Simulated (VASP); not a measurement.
Runs of VASP 6.6.1 on SbW2. The structure is cubic, space group Fm-3m (No. 225). Conventional cell: a = 6.266 Å, b = 6.266 Å, c = 6.266 Å, α = 90.00°, β = 90.00°, γ = 90.00°. Around Sb (site symmetry m-3m) lie 8 W at 2.71 Å. W (site symmetry -43m) has 4 Sb at 2.71 Å as nearest neighbours. The cell was built by a generator and needn't be a form met in nature.

| task | level | potentials or basis | spin | U | cell | k mesh | cutoff (eV) | smearing | pressure (GPa) | relaxed volume (Å³/atom) |
| --- | --- | --- | --- | --- | --- | --- | --- | --- | --- | --- |
| relaxation of cell and atoms | revPBE | VASP PAW PBE potentials, release 64 (Sb, W_sv) | off | - | relaxed | 7 × 7 × 7 | 600 | fermi-dirac 0.05 eV | 0.0 | (b) |
| relaxation of cell and atoms | PW91 | VASP PAW PBE potentials, release 64 (Sb, W_sv) | off | - | relaxed | 7 × 7 × 7 | 600 | fermi-dirac 0.05 eV | 0.0 | 20.63 |
| relaxation of cell and atoms | rev-vdW-DF2 | VASP PAW PBE potentials, release 64 (Sb, W_sv) | off | - | relaxed | 7 × 7 × 7 | 600 | fermi-dirac 0.05 eV | 0.0 | 20.29 |
| band structure | r2SCAN+D4+U | VASP PAW PBE potentials, release 64 (Sb, W_sv) | SOC, no magnetisation | W d U = 3 eV | as given | 5 × 5 × 5 | 520 | methfessel-paxton 0.1 eV | 0.2 | - |
| relaxation of cell and atoms | BLYP | VASP PAW PBE potentials, release 64 (Sb, W_sv) | off | - | relaxed | 7 × 7 × 7 | 600 | fermi-dirac 0.05 eV | 0.0 | 21.55 |
| single point | PBE | VASP PAW PBE potentials, release 64 (Sb, W_sv) | off | - | as given | 7 × 7 × 7 | 520 | fermi-dirac 0.05 eV | 0.2 | - |
| band structure | r2SCAN | VASP PAW PBE potentials, release 64 (Sb, W_sv) | SOC, no magnetisation | - | as given | 5 × 5 × 5 | 520 | fermi-dirac 0.05 eV | (a) | - |

Task: Fill in the values left out.

Result: (a) -1.8; (b) 20.74.

Caveats: the PAW data sets were made with another functional, which shifts forces and pressure a little (some runs); the U is typed as a test and isn't derived for this compound (some runs).

Not every run made on this cell is shown here.

Wall time of the runs with 3 atoms in the input: PBE single point, 15 s; revPBE cell relaxation, 43 s; PW91 cell relaxation, 46 s; BLYP cell relaxation, 1.8 min; rev-vdW-DF2 cell relaxation, 3.6 min; r2SCAN+D4+U band structure with spin-orbit coupling, 19 min; r2SCAN band structure with spin-orbit coupling, 38 min. They ran on one MPI rank of Intel Xeon 6975P-C (Granite Rapids) or Intel Xeon Platinum 8559C (Emerald Rapids). Launch command of the longest: `mpirun -np 1 vasp_ncl > vasp.out`. The times give a sense of scale, and aren't a controlled comparison. The hosts were shared, so the times are rough.

A closer look at the VASP input:

The output of some of the VASP runs behind these results holds a warning:

```
Your highest band is occupied at some k-points! Unless you are
performing a calculation for an insulator or semiconductor, without
unoccupied bands, you have included TOO FEW BANDS!! Please increase
the parameter NBANDS in file INCAR to ensure that the highest band
is unoccupied at all k-points. It is always recommended to include
a few unoccupied bands to accelerate the convergence of
molecular-dynamics runs (even for insulators or semiconductors),
since the presence of unoccupied bands improves wavefunction
prediction and helps to suppress 'band-crossings'.
```

With so few bands the highest one wasn't always empty. A run without an empty band can't tell whether further states should be occupied, and if they should, its results are off.

Each run in the table below was done again with the change shown and all else as before. The warning no longer appears. No other runs are compared here.

| run | change | quantity | first run | second run |
| --- | --- | --- | --- | --- |
| SbW2, BLYP, 7×7×7 mesh | NBANDS default → 28 | relaxed volume per atom (Å³) | 21.55 | 21.55 |
| SbW2, rev-vdW-DF2, 7×7×7 mesh | NBANDS default → 28 | relaxed volume per atom (Å³) | 20.29 | 20.29 |
| SbW2, revPBE, 7×7×7 mesh | NBANDS default → 28 | relaxed volume per atom (Å³) | 20.74 | 20.74 |
| SbW2, PW91, 7×7×7 mesh | NBANDS default → 28 | relaxed volume per atom (Å³) | 20.63 | 20.63 |

The values in the table hardly move, which could only be known by checking.

All runs used VASP 6.6.1, the later ones in a build with local bug fixes. The second runs took 46 s to 18 min each on one core of an Intel Xeon, on a shared host.
